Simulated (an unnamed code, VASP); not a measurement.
# AlN: VASP beside the unnamed code, part 2 of 2

Aim: how closely do two programs agree when they are given the same cell, functional and k mesh? The cell is taken from a series of runs on this material, whose earlier steps may have relaxed, scaled, displaced or heated it; both programs get it as it stands.

VASP 6.6.1 and the unnamed code.

So far: Starting point; VASP: G0W0 gap, PBE.

## (3) the unnamed code: G0W0 gap, PBE

Level of this step: the unnamed code beside VASP: G0W0 on Kohn-Sham DFT, plane waves, PBE (unnamed code).

The unnamed code runs on its PAW soft_1 files.

The same cell, functional and mesh now go to the unnamed code, which takes its cutoff from its data sets.

File input.yaml:

```yaml
crystal:
  lattice:
    - [3.1202290047, 0.0, 0.0]
    - [-1.5601145023, 2.7021975837, 0.0]
    - [0.0, 0.0, 10.1102215084]
  atoms:
    - { symbol: Al, position: [0.0, 0.0, -0.0012500118] }
    - { symbol: Al, position: [0.3333333333, 0.6666666667, 0.2498254965] }
    - { symbol: Al, position: [0.0, 0.0, 0.4987499882] }
    - { symbol: Al, position: [0.6666666667, 0.3333333333, 0.7498254965] }
    - { symbol: "N", position: [0.0, 0.0, 0.1882176634] }
    - { symbol: "N", position: [0.3333333333, 0.6666666667, 0.4382068519] }
    - { symbol: "N", position: [0.0, 0.0, 0.6882176634] }
    - { symbol: "N", position: [0.6666666667, 0.3333333333, 0.9382068519] }
kpoints:
  mp_grid: { grid: [6, 6, 2] }
hamiltonian:
  xc: pbe
  pseudopotentials: { kind: paw, paw: { folder: soft_1 } }
scf:
  occupations: { method: fixed }
gw:
  n_empty_bands: 254
  ecut_chi: 120.0
  qp_bands: [v2, c2]
  qp_kpoints: band_edges
  screening: { model: godby_needs }
```

The run is started by

```sh
dft run input.yaml --threads 4 --pin off --max-ram 17510MiB --backend cpu --events-out ev --progress --plain --runs-dir out
```

Numbers of over 12 decimals in the logs are rounded to 6 here.

The program printed:

```text
Engine: dft, aarch64-unknown-linux-gnu
Pseudopotentials: kind: paw
Pseudopotential: Al, paw, valence charge 3, recommended cutoff 420 eV (normal), soft_1/Al.paw
Pseudopotential: N, paw, valence charge 5, recommended cutoff 420 eV (normal), soft_1/N.paw
Functional definition: PBE
  parameter kappa = 0.804
  parameter beta = 0.066725
  exchange = pbe_x(kappa = kappa, mu = beta*pi^2/3)
  correlation = pbe_c(beta = beta)
Crystal: 8 atoms, lattice volume = 85.244 Å³
Basis set: ecut = 420 eV, 1653 PW (Γ)
Bands: 24, of which v1, the nominal top of the filled ones, is band 16 counted from 1 (15 counted from 0)
Symmetry: 12 space group operations
Space group: P63mc (ITA 186), of the structure as read, at distance tolerance 4.4e-5 Å
k-points: 14 of 72
Non-local potential: Al, projectors of the file, l = 0: 2, l = 1: 2, l = 2: 1
Non-local potential: N, projectors of the file, l = 0: 2, l = 1: 2, l = 2: 1
PAW form: soft (Blöchl's): semilocal exchange-correlation on the pseudo side does not see the compensation charge
PAW one-centre angular grid: Al, 110 points (default); XC on 64 Gauss nodes
PAW one-centre angular grid: N, 110 points (default); XC on 64 Gauss nodes
Initial density: superposition of atomic densities (chi_scale 0.1, normalization cell, long waves kept (reshape's long-wave potential 0.00 eV rms))
Initial wavefunctions: pseudopotential atomic-orbital guess
Functional: x = pbe(κ = 0.804, μ = 0.219515), c = pbe(β = 0.066725)
SCF iter   1: F=—  HF=-3702.560461 eV  |F-HF|=—  |Δ(HF+E_count)|=         —  Δρ=1.35e-1  dr2=1.93e1  ethr=3.10e-3  ⟨swp⟩=4.4  Hψ=1397  notcnv=0  defer=82
preconditioner: auto → none  [insulator: Δε(μ)=5.254 eV  Ē_g=14.145 eV  n_scr=6 (ndim 8)  ℏωp=22.8 eV  f_vac=0.000  ε∞_Penn≈3.6]
SCF iter   2: F=—  HF=-3697.833567 eV  |F-HF|=—  |Δ(HF+E_count)|=    4.73e0  Δρ=7.73e-2  dr2=3.09e0  ethr=3.10e-3  ⟨swp⟩=3.1  Hψ=872  notcnv=0  defer=78
SCF iter   3: F=—  HF=-3696.970677 eV  |F-HF|=—  |Δ(HF+E_count)|=   8.63e-1  Δρ=2.31e-2  dr2=2.32e-1  ethr=3.10e-3  ⟨swp⟩=2.0  Hψ=695  notcnv=0  defer=78
SCF iter   4: F=—  HF=-3696.946061 eV  |F-HF|=—  |Δ(HF+E_count)|=   2.46e-2  Δρ=1.62e-3  dr2=1.51e-3  ethr=7.26e-4  ⟨swp⟩=2.0  Hψ=320  notcnv=0  defer=84
SCF iter   5: F=—  HF=-3696.945678 eV  |F-HF|=—  |Δ(HF+E_count)|=   3.84e-4  Δρ=8.25e-4  dr2=2.99e-4  ethr=4.72e-6  ⟨swp⟩=2.0  Hψ=504  notcnv=0  defer=84
SCF iter   6: F=—  HF=-3696.945605 eV  |F-HF|=—  |Δ(HF+E_count)|=   7.26e-5  Δρ=3.09e-4  dr2=2.98e-5  ethr=9.34e-7  ⟨swp⟩=2.1  Hψ=463  notcnv=0  defer=79
SCF iter   7: F=—  HF=-3696.945617 eV  |F-HF|=—  |Δ(HF+E_count)|=   1.22e-5  Δρ=6.58e-5  dr2=5.84e-6  ethr=9.30e-8  ⟨swp⟩=2.0  Hψ=504  notcnv=0  defer=46
SCF iter   8: F=—  HF=-3696.945617 eV  |F-HF|=—  |Δ(HF+E_count)|=   5.74e-7  Δρ=1.64e-5  dr2=1.03e-7  ethr=1.83e-8  ⟨swp⟩=2.0  Hψ=450  notcnv=0  defer=46
SCF iter   9: F=-3696.945617 eV  HF=-3696.945617 eV  |F-HF|=6.95e-10  |Δ(HF+E_count)|=   1.21e-7  Δρ=2.30e-6  dr2=3.13e-9  ethr=3.13e-10  ⟨swp⟩=9.5  Hψ=1484  notcnv=0
SCF 1 converged in 9 iterations: F = -3696.945617 eV  dr2 = 3.13e-9
  greatest PAW one-centre occupation: 0.788 electrons in one spin orbital (limit 2), on the N atom at site 7 (counted from 0), in its partial waves of l = 0
NSCF: frozen V_eff on 14 k-points
G₀W₀ screening: q 1/14
[... further progress lines ...]
SCF converged after 9 iterations
Free energy (F): -3696.945617 eV
Harris-Foulkes:  -3696.945617 eV  (|F-HF|=6.95e-10)
Internal energy: -3696.945617 eV  (E = F + TS)
E sigma→0 (E₀):  -3696.945617 eV
Fermi energy:    6.816689 eV
--- Per-component energies (eV) ---
  E_band       = 55.213223
  E_kinetic    = 623.252455
  E_local      = -846.945539  (includes V_loc(G=0)·N_el)
  E_nonlocal   = 177.770837
  E_hartree    = 311.835636
  E_xc         = -395.199664
  E_vxc        = -426.643726  (∫ρ·V_xc dr)
  E_paw        = -2390.999557  (= ΣΔE_a)
  E_vpaw       = -95.895380  (= ΣTr[D̂ρ^β])
  E_aug_tail   = 0.003493  (compensation charges beyond the density's cutoff)
  E_ewald      = -1176.663278
  E_smearing   = -0.000000  (= −TS)
  E_closure    = 0.000000  (closes the sum)
  Σ components = -3696.945617   (vs F -3696.945617, Δ=0.00e0)
--- Band table (eV; the first three rows and the last of 14) ---
  k-point 0: bands = [... 12 lower, 6.4740, 6.7284, 6.7284, 6.8167, 10.8232, 12.9699, 13.2506, 13.6774, ... 4 higher]
  k-point 1: bands = [... 12 lower, 6.6431, 6.6431, 6.6431, 6.6431, 11.7815, 11.7815, 13.6575, 13.6575, ... 4 higher]
  k-point 2: bands = [... 12 lower, 6.1682, 6.2058, 6.6530, 6.6760, 12.1379, 13.3229, 13.6612, 14.7705, ... 4 higher]
  k-point 13: bands = [... 12 lower, 5.4161, 5.4161, 5.5604, 5.5604, 12.4155, 12.4155, 14.3742, 14.3742, ... 4 higher]
--- G₀W₀: ω_p = 22.7510 eV, 72 q-points, 254 empty bands' worth ---
  eigenvalues of the whole cell's RPA ε∞ on this k-mesh (on a slab, of 1 + 4πα/V) = 4.3473, 4.3473, 4.4206; static W/v taken at q = 0 is 0.228943
  GN-PPA: 1925912/4653145 pairs with Re ω̃² < 0 across q-mesh
  gw.qp_kpoints: band_edges: 11 of 14 stored k-points solved, in 1 pass; an edge of the gap read off the rows below is read off those points alone
    valence top: of the k-points left out ik 11 came nearest to being solved in a further pass, in band 15 (counted from 1, as in the quasiparticle table): it holds the edge there only if its correction is more favourable than any solved in that band by at least 0.842 eV; those differ by 0.211 eV
    conduction bottom: of the k-points left out ik 10 came nearest to being solved in a further pass, in band 17 (counted from 1, as in the quasiparticle table): it holds the edge there only if its correction is more favourable than any solved in that band by at least 1.046 eV; those differ by 0.402 eV
    ik  band        ε_KS         Σx   Σc(E_QP)       V_xc       Z   E_QP_lin       E_QP  E_QP is
     0    15      6.7284   -21.6336     3.2873   -17.6203  0.7877     5.9991     6.0024  root
     0    16      6.8167   -21.6190     3.2446   -17.6671  0.7878     6.1064     6.1095  root
     0    17     10.8232    -9.8066    -3.7826   -14.3866  0.8194    11.6237    11.6206  root
     0    18     12.9699    -9.4407    -4.2318   -14.6281  0.8124    13.9307    13.9255  root
     1    15      6.6431   -21.6340     3.3136   -17.5806  0.7875     5.8997     5.9032  root
     1    16      6.6431   -21.6340     3.3136   -17.5806  0.7875     5.8997     5.9032  root
     1    17     11.7815   -10.2032    -3.8436   -14.9244  0.8138    12.6629    12.6590  root
     1    18     11.7815   -10.2032    -3.8436   -14.9244  0.8138    12.6629    12.6590  root
     2    15      6.6530   -21.7082     3.3188   -17.6538  0.7873     5.9140     5.9174  root
     2    16      6.6760   -21.6046     3.2845   -17.5901  0.7875     5.9426     5.9460  root
     2    17     12.1379   -10.1814    -3.9149   -15.0043  0.8123    13.0502    13.0459  root
     2    18     13.3229    -8.5025    -4.3146   -13.7241  0.8120    14.2347    14.2299  root
     3    15      6.5100   -21.6380     3.3466   -17.5318  0.7872     5.7467     5.7504  root
     3    16      6.5100   -21.6380     3.3466   -17.5318  0.7872     5.7467     5.7504  root
     3    17     12.5986    -9.7946    -4.0456   -14.7662  0.8112    13.5293    13.5247  root
     3    18     12.5986    -9.7946    -4.0456   -14.7662  0.8112    13.5293    13.5247  root
     4    15      6.2297   -21.3798     3.3601   -17.2209  0.7872     5.4267     5.4309  root
     4    16      6.3924   -21.6766     3.3826   -17.5180  0.7868     5.6124     5.6163  root
     4    17     11.8284    -6.3934    -4.0607   -11.0750  0.8286    12.4514    12.4494  root
     4    18     12.1665    -6.6271    -4.1100   -11.4009  0.8276    12.8326    12.8303  root
     5    15      6.1839   -21.5476     3.4156   -17.3218  0.7867     5.3694     5.3737  root
     5    16      6.1839   -21.5476     3.4156   -17.3218  0.7867     5.3694     5.3737  root
     5    17     12.1188    -6.6560    -4.0941   -11.4109  0.8264    12.7818    12.7795  root
     5    18     12.1188    -6.6560    -4.0941   -11.4109  0.8264    12.7818    12.7795  root
[...]
9    15      6.3401   -21.5648     3.3680   -17.4133  0.7869     5.5527     5.5567  root
     9    16      6.3401   -21.5648     3.3680   -17.4133  0.7869     5.5527     5.5567  root
     9    17     13.1771    -7.8610    -4.2841   -12.9899  0.8149    14.0261    14.0219  root
     9    18     13.1771    -7.8610    -4.2841   -12.9899  0.8149    14.0261    14.0219  root
    12    15      5.3508   -20.7830     3.4772   -16.3686  0.7867     4.4075     4.4136  root
    12    16      6.0732   -21.5876     3.4160   -17.3619  0.7861     5.2592     5.2636  root
    12    17     12.6575    -6.2573    -4.1691   -11.0925  0.8244    13.3260    13.3236  root
    12    18     12.6575    -6.2573    -4.1691   -11.0925  0.8244    13.3260    13.3236  root
```

Run time: 91 s. Hardware: 4 threads of Arm Neoverse V1, shared host; peak memory 1.2 GiB.

## (4) Side by side

Known differences besides the potentials themselves: fixed occupations in the unnamed code, narrow Gaussian smearing in VASP; VASP integrates the frequencies in full, the unnamed code fits a plasmon pole; the cutoff is 420 eV in the unnamed code and 450 eV in VASP; VASP leaves aspherical gradient terms in its spheres out (LASPH is not set), the unnamed code keeps them; the unnamed code's G0W0 levels solve the quasiparticle equation, VASP's are linearised. Total energies have different zeros and are not compared.

Compared:

```
                   quantity  unnamed  VASP  difference
  G0W0 gap on the mesh (eV)    5.24  5.25        0.00
Kohn-Sham gap under it (eV)    4.01  4.01        0.00
```

## (5) Outcome

```json
{"difference in G0W0 gap on the mesh (G0W0 gap, PBE)": "-0.0024 eV"}
```

What this shows: The difference in G0W0 gap on the mesh is -0.0024 eV (G0W0 gap, PBE). Such differences can come from data sets, numerical settings and the points named under the comparisons, not from the functional's error against experiment.

[Lines on the potential files, build, host, timing and source positions are cut from VASP's logs without a mark.]

[Logs are printed without paths, hosts, clocks, repeated set-up lines and the standing remarks that a program may print on its own settings, such as how far it seeks lower states.]

[Hosts, paths, dates, database ids (printed as entryN), source tags and the programs' standing remarks are cut or masked in the printed files.]
